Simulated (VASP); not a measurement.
# HF on Si(100), buckled dimers, part 5 of 11

Does HF stick to Si(100), buckled dimers, and does it stay whole? The molecule starts over a lower dimer atom site, upright.

VASP 6.6.1, plane waves and PAW; the level of theory is named at each step.

So far. Step 4 (The free molecule): The run ended after 3 ionic steps, 0.001 eV below its first step, once the forces on the free atoms met EDIFFG = -0.03. Step 4 (The free molecule): Energy at zero smearing: -7.89330 eV.

## Step 6: Going on with the relaxation

Level of this step: PBE with D3(BJ); plane waves and PAW (Si, H, F) (VASP).

The relaxation goes on from its last finished geometry.

Input file INCAR:

```
SYSTEM = Si24H9F
PREC = Normal
ENCUT = 400
EDIFF = 1E-05
NELM = 120
ISMEAR = 0
SIGMA = 0.05
LREAL = Auto
ALGO = Fast
GGA = PE
IVDW = 12
NBANDS = 80
LORBIT = 11
LWAVE = .FALSE.
LCHARG = .FALSE.
KPAR = 4
NCORE = 2
IBRION = 2
NSW = 70
ISIF = 2
EDIFFG = -0.05
POTIM = 0.25
MAXMIX = 40
IDIPOL = 3
LDIPOL = .TRUE.
DIPOL = 0.5 0.5 0.438
ISYM = 0
```

Input file POSCAR:

```
Si24H9F
1.0
    7.7074639149      0.0000000000      0.0000000000
    0.0000000000      7.7074639149      0.0000000000
    0.0000000000      0.0000000000     25.5491610000
Si H F
24 9 1
Selective dynamics
Direct
    0.0000000000      0.0000000000      0.3328003600  F F F
    0.5000000000      0.0000000000      0.3328003600  F F F
    0.0000000000      0.5000000000      0.3328003600  F F F
    0.5000000000      0.5000000000      0.3328003600  F F F
    0.2500000000      0.0000000000      0.3861289200  F F F
    0.7500000000      0.0000000000      0.3861289200  F F F
    0.2500000000      0.5000000000      0.3861289200  F F F
    0.7500000000      0.5000000000      0.3861289200  F F F
    0.2500002470      0.2483244666      0.4366678029  T T T
    0.7500003790      0.2523498630      0.4372322669  T T T
    0.2499999779      0.7494326359      0.4422447148  T T T
    0.7500000657      0.7517870883      0.4421218762  T T T
    0.0004805002      0.2513182777      0.4887669380  T T T
    0.4995189308      0.2513181222      0.4887670163  T T T
    0.0004654306      0.7522312350      0.4979979210  T T T
    0.4995345457      0.7522310815      0.4979979384  T T T
    0.0173170261      0.0141336639      0.5486266772  T T T
    0.4826836316      0.0141340601      0.5486266405  T T T
    0.9847903754      0.4901001917      0.5473723114  T T T
    0.5152095443      0.4901001923      0.5473722801  T T T
    0.2499998564      0.0906929859      0.6069344837  T T T
    0.7499995178      0.1266857873      0.5765959635  T T T
    0.2500000363      0.3845250227      0.5783897293  T T T
    0.7500001471      0.4166301698      0.6048801253  T T T
    0.0000000000      0.1430561400      0.2935517100  F F F
    0.0000000000      0.8569438600      0.2935517100  F F F
    0.5000000000      0.1430561400      0.2935517100  F F F
    0.5000000000      0.8569438600      0.2935517100  F F F
    0.0000000000      0.6430561400      0.2935517100  F F F
    0.0000000000      0.3569438600      0.2935517100  F F F
    0.5000000000      0.6430561400      0.2935517100  F F F
    0.5000000000      0.3569438600      0.2935517100  F F F
    0.2500000397      0.3649840622      0.6888341686  T T T
    0.2500000150      0.4874250323      0.6849975032  T T T
```

Input file KPOINTS:

```
Automatic mesh
0
Gamma
3 3 1
0 0 0
```

Potentials, in the order of the species: Si, H and F (PBE family, release 64).

On the command line:

```bash
> mpirun -np 8 vasp_std
```

The program printed:

```text
[... set-up lines as in an earlier step ...]
 entering main loop
       N       E                     dE             d eps       ncg     rms          rms(c)
DAV:   1     0.540029769212E+03    0.54003E+03   -0.31680E+04   800   0.833E+02
DAV:   2    -0.896455136142E+02   -0.62968E+03   -0.60168E+03  1120   0.179E+02
DAV:   3    -0.161942439970E+03   -0.72297E+02   -0.71355E+02   920   0.625E+01
DAV:   4    -0.164479323990E+03   -0.25369E+01   -0.25263E+01  1080   0.138E+01
[...]
RMM:  21    -0.158605632262E+03   -0.23827E-04   -0.25749E-06   449   0.387E-03    0.138E-03
RMM:  22    -0.158605658485E+03   -0.26223E-04   -0.16714E-06   385   0.290E-03    0.518E-04
RMM:  23    -0.158605664443E+03   -0.59578E-05   -0.37901E-07   292   0.221E-03
   1 F= -.16488674E+03 E0= -.16488674E+03  d E =-.164887E+03
[... from here on, the cycles between the ionic steps are left out ...]
   2 F= -.16489074E+03 E0= -.16489074E+03  d E =-.400016E-02
   6 F= -.16489711E+03 E0= -.16489711E+03  d E =-.247878E-02
  11 F= -.16491601E+03 E0= -.16491601E+03  d E =-.564175E-02
  16 F= -.16493015E+03 E0= -.16493015E+03  d E =-.623223E-02
  21 F= -.16493743E+03 E0= -.16493743E+03  d E =-.407347E-02
  26 F= -.16494819E+03 E0= -.16494819E+03  d E =-.299410E-02
  31 F= -.16495851E+03 E0= -.16495851E+03  d E =-.295561E-02
  36 F= -.16496991E+03 E0= -.16496991E+03  d E =-.204769E-02
  41 F= -.16497517E+03 E0= -.16497517E+03  d E =-.162340E-02
  46 F= -.16497804E+03 E0= -.16497804E+03  d E =-.984649E-03
  51 F= -.16498366E+03 E0= -.16498366E+03  d E =-.311864E-02
  56 F= -.16498622E+03 E0= -.16498622E+03  d E =-.150038E-02
  61 F= -.16499085E+03 E0= -.16499085E+03  d E =-.660141E-03
  66 F= -.16499307E+03 E0= -.16499307E+03  d E =-.181894E-02
  69 F= -.16499472E+03 E0= -.16499472E+03  d E =-.107435E-02
  70 F= -.16499528E+03 E0= -.16499528E+03  d E =-.558937E-03
 trial-energy change:   -0.000559  1 .order   -0.000497   -0.000581   -0.000414
 step:   1.2455(harm=  1.2455)  dis= 0.00284  next Energy=  -164.995731 (dE=-0.101E-02)
```

Wall time 27 min (8 MPI ranks of AMD EPYC 7R43, shared host); peak memory 4 GiB.

Parts of OUTCAR (step 6):

```text
 Edisp (eV)   -6.31006

 dipolmoment           0.000000      0.000000      0.068158 electrons x Angstroem

 k-point     1 :       0.0000    0.0000    0.0000
  band No.  band energies     occupation
    ...
     52      -2.2448      2.00000
     53      -2.1554      2.00000
     54      -2.1477      2.00000
     55      -1.9400      2.00000
     56      -1.8825      2.00000
     57      -1.2696      0.00000
     58      -0.4867      0.00000
     59      -0.3915      0.00000
     60      -0.3620      0.00000
     61      -0.1182      0.00000
    ...

 Edisp (eV)   -6.30994

  Total      -4.91965     4.87920    -5.68114    -0.00070    -0.77015    -0.00141
  in kB      -5.19332     5.15063    -5.99718    -0.00074    -0.81299    -0.00149
  external pressure =       -2.01 kB  Pullay stress =        0.00 kB

 POSITION                                       TOTAL-FORCE (eV/Angst)
 -----------------------------------------------------------------------------------
      0.00000      0.00000      8.50277        -0.002665     -0.148185     -0.301460
      3.85373      0.00000      8.50277         0.002605     -0.148175     -0.301436
      0.00000      3.85373      8.50277        -0.002486      0.164355     -0.299764
      3.85373      3.85373      8.50277         0.002437      0.164406     -0.299777
      1.92687      0.00000      9.86527        -0.000123     -0.457308     -0.324295
      5.78060      0.00000      9.86527         0.000015     -0.251351     -0.370692
      1.92687      3.85373      9.86527        -0.000030      0.309020     -0.274050
      5.78060      3.85373      9.86527        -0.000120      0.490561     -0.324545
      1.92682      1.91780     11.14710         0.000310      0.021429     -0.015824
      5.78055      1.93579     11.14399         0.000318     -0.020581      0.016902
      1.92686      5.77539     11.29049        -0.000014      0.015662     -0.026321
      5.78061      5.79922     11.28029        -0.000103     -0.021355     -0.006387
      7.70534      1.94398     12.45056         0.010033     -0.010176     -0.002721
      3.85579      1.94386     12.45057        -0.010445     -0.009547     -0.003246
[...]
-----------------------------------------------------------------------------------
    total drift:                                0.001465      0.034637      0.184097

  FREE ENERGIE OF THE ION-ELECTRON SYSTEM (eV)
  ---------------------------------------------------
  free  energy   TOTEN  =      -164.9952808834 eV

  energy  without entropy=     -164.9952808791  energy(sigma->0) =     -164.99528088

 vacuum level on the upper side and lower side of the slab         3.483         3.292

[... 5 parts as in an earlier step ...]

[... 10 further parts left out ...]
[key lines of the parts left out:]
E-fermi :  -1.4579
```

Relaxation path (22 of 70):

```
step  energy less that of the first step (eV)  largest force (eV/Å)
   1                                   0.0000                0.1915
   4                                  -0.0102                0.2974
   8                                  -0.0160                0.3369
  11                                  -0.0293                0.1688
  14                                  -0.0372                0.2286
  17                                  -0.0459                0.1747
  21                                  -0.0507                0.2843
  24                                  -0.0553                0.1337
  27                                  -0.0617                0.4252
  31                                  -0.0718                0.1708
  34                                  -0.0809                0.1264
  37                                  -0.0851                0.3261
  40                                  -0.0873                0.1120
  44                                  -0.0903                0.1654
  47                                  -0.0921                0.1645
  50                                  -0.0948                0.0752
  54                                  -0.0994                0.1782
  57                                  -0.1001                0.1571
  60                                  -0.1035                0.1355
  63                                  -0.1048                0.2421
  67                                  -0.1069                0.1052
  70                                  -0.1085                0.1160
```

The atoms that moved most (Å):

```
atom      dx      dy      dz  length
 H33   0.000  -0.488  -0.474   0.680
 F34   0.000  -0.464  -0.298   0.551
Si21   0.000  -0.020  -0.112   0.113
Si24   0.000   0.063  -0.023   0.067
Si23   0.000   0.010  -0.062   0.063
Si17  -0.031   0.002  -0.050   0.059
Si18   0.031   0.002  -0.050   0.059
Si20   0.013   0.006  -0.045   0.047
```

Final coordinates:

```xyz
34
Lattice="7.7075 0.0000 0.0000 0.0000 7.7075 0.0000 0.0000 0.0000 25.5492" Properties=species:S:1:pos:R:3
Si    0.0000    0.0000    8.5028
Si    3.8537    0.0000    8.5028
Si    0.0000    3.8537    8.5028
Si    3.8537    3.8537    8.5028
Si    1.9269    0.0000    9.8653
Si    5.7806    0.0000    9.8653
Si    1.9269    3.8537    9.8653
Si    5.7806    3.8537    9.8653
Si    1.9268    1.9178   11.1471
Si    5.7805    1.9358   11.1440
Si    1.9269    5.7754   11.2905
Si    5.7806    5.7992   11.2803
Si   -0.0021    1.9440   12.4506
Si    3.8558    1.9439   12.4506
Si   -0.0062    5.8027   12.6882
Si    3.8600    5.8027   12.6882
Si    0.1026    0.1109   13.9666
Si    3.7512    0.1109   13.9666
Si    7.5769    3.7839   13.9400
Si    3.9844    3.7838   13.9399
Si    1.9269    0.6790   15.3950
Si    5.7806    1.0177   14.7111
Si    1.9269    2.9740   14.7150
Si    5.7806    3.2740   15.4311
H     0.0000    1.1026    7.5000
H     0.0000    6.6049    7.5000
H     3.8537    1.1026    7.5000
H     3.8537    6.6049    7.5000
H     0.0000    4.9563    7.5000
H     0.0000    2.7511    7.5000
H     3.8537    4.9563    7.5000
H     3.8537    2.7511    7.5000
H     1.9269    2.3253   17.1256
F     1.9269    3.2928   17.2030
```

The run used up its steps with a largest force of 0.12 eV/Å at its last finished step, short of the threshold. The session accepts it under a looser, picked bar, without proof that a minimum is near.

## Going back to the unfinished relaxation

The relaxation in step 6 stopped after 70 ionic steps without meeting its force threshold of 0.05 eV/Å, because NSW = 70 allowed no more. The sign is a missing line: its log doesn't end with «reached required accuracy». So its last structure isn't yet a minimum, and its CONTCAR becomes the POSCAR of a further run.

The first run and the new tries:

| run | outcome | wall time |
| --- | --- | --- |
| first run | not converged after 70 ionic steps | 27 min |
| a restart from CONTCAR | converged after 5 ionic steps | 3.4 min |

The first run was on 8 MPI ranks of AMD EPYC 7R43 (Zen 3), shared host. The rerun used another build of VASP 6.6.1, on 16 MPI ranks of AMD EPYC (Zen 4) in a virtual machine, shared host. The input that worked differs from the first in these lines:

```diff
-NSW = 70
+NSW = 200
```

Started by `mpirun -np 16 vasp_std`, it ends with:

```text
RMM:   2    -0.158687273947E+03   -0.39896E-03   -0.44887E-03   941   0.188E-01    0.180E-02
RMM:   3    -0.158687333520E+03   -0.59572E-04   -0.66135E-04   960   0.760E-02    0.459E-03
RMM:   4    -0.158687342243E+03   -0.87235E-05   -0.83301E-05   690   0.278E-02
   5 F= -.16499615E+03 E0= -.16499615E+03  d E =-.599532E-03
 curvature:  -2.96 expect dE=-0.461E-03 dE for cont linesearch -0.724E-05
 trial: gam= 0.60081 g(F)=  0.156E-03 g(S)=  0.000E+00 ort =-0.351E-04 (trialstep = 0.156E+01)
 search vector abs. value=  0.295E-03
 reached required accuracy - stopping structural energy minimisation
```

Among its results: energy -164.9961 eV; gap 0.387 eV. The further steps changed the free energy by -0.9 meV for the cell. Wherever the unfinished run's energy is used above, it is off by that much.

[end of part 5 of 11]

[Lines on the potential files, build, host, timing and source positions are cut from VASP's logs without a mark.]

[Logs are printed without paths, hosts, clocks, repeated set-up lines and the standing remarks that a program may print on its own settings, such as how far it seeks lower states.]

[Hosts, paths, dates, database ids (printed as entryN), source tags and the programs' standing remarks are cut or masked in the printed files.]

[Runs that stopped without an error message from VASP are left out.]

[In band tables of VASP the shares of atoms and orbitals are scaled to a sum of 1 inside the atoms' spheres.]
